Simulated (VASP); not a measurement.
MgO (ke600), 2 atoms in the cell. The structure is cubic, space group Fm-3m (No. 225). Conventional cell: a = 4.161 Å, b = 4.161 Å, c = 4.161 Å, α = 90.00°, β = 90.00°, γ = 90.00°. Within 2.8 Å of Mg (site symmetry m-3m) lie 6 O at 2.08 Å. O (site symmetry m-3m) has 6 Mg at 2.08 Å within 2.8 Å. 

- Program: VASP 6.6.1
- Task: single point
- Functional: LDA
- Potentials or basis: VASP PAW LDA potentials, release 64 (Mg_sv, O)
- Cutoff: 600 eV
- k mesh: 8 × 8 × 8
- Occupations: gaussian, width 0.1 eV
- Spin: no spin polarisation
- Dipole correction: no
- Further INCAR settings: ALGO = Normal; EDIFF = 1e-06; NBANDS = 15

Potentials or basis: VASP PAW LDA potentials, release 64 (Mg_sv, O).

Run with:

```bash
$ cat potpaw_LDA.64/Mg_sv/POTCAR potpaw_LDA.64/O/POTCAR > POTCAR
$ mpirun -np 1 vasp_std > vasp.out
```

Hardware: 1 thread of AMD EPYC 9R45 96-Core Processor (Zen 5), on a shared host.

Q: Estimate the wall time of this run.

A: It took 5.8 s on 1 thread of AMD EPYC 9R45 96-Core Processor (Zen 5), with other jobs on the host, peak memory 0.09 GiB. Counts: scf iterations 12, k points 29.

A closer look at the VASP input:

A setting needs another look in the VASP run above. ENCUT = 600 eV leaves little margin over the default cutoff (ENMAX) of the Mg_sv potential. An incomplete basis shows most in the stress, where it acts as a false pressure (Pulay stress), and so also in a relaxed cell. The usual choice for stresses is about 1.3 times the largest ENMAX.

The run was repeated with this line in the INCAR, and nothing else changed:

```
ENCUT = 650
```

|  | first run | second run |
| --- | --- | --- |
| pressure (GPa) | 0.14 | -0.25 |

With the change the pressure falls by 0.39 GPa. As far as this setting goes, the second run's values are the better ones. The other settings and the input cell are as before, and weren't tested.

Both runs used VASP 6.6.1, the later one in a build with local bug fixes that don't change this comparison. The second took 6.5 s on one core of an Intel Xeon Platinum 8259CL, on a shared host.
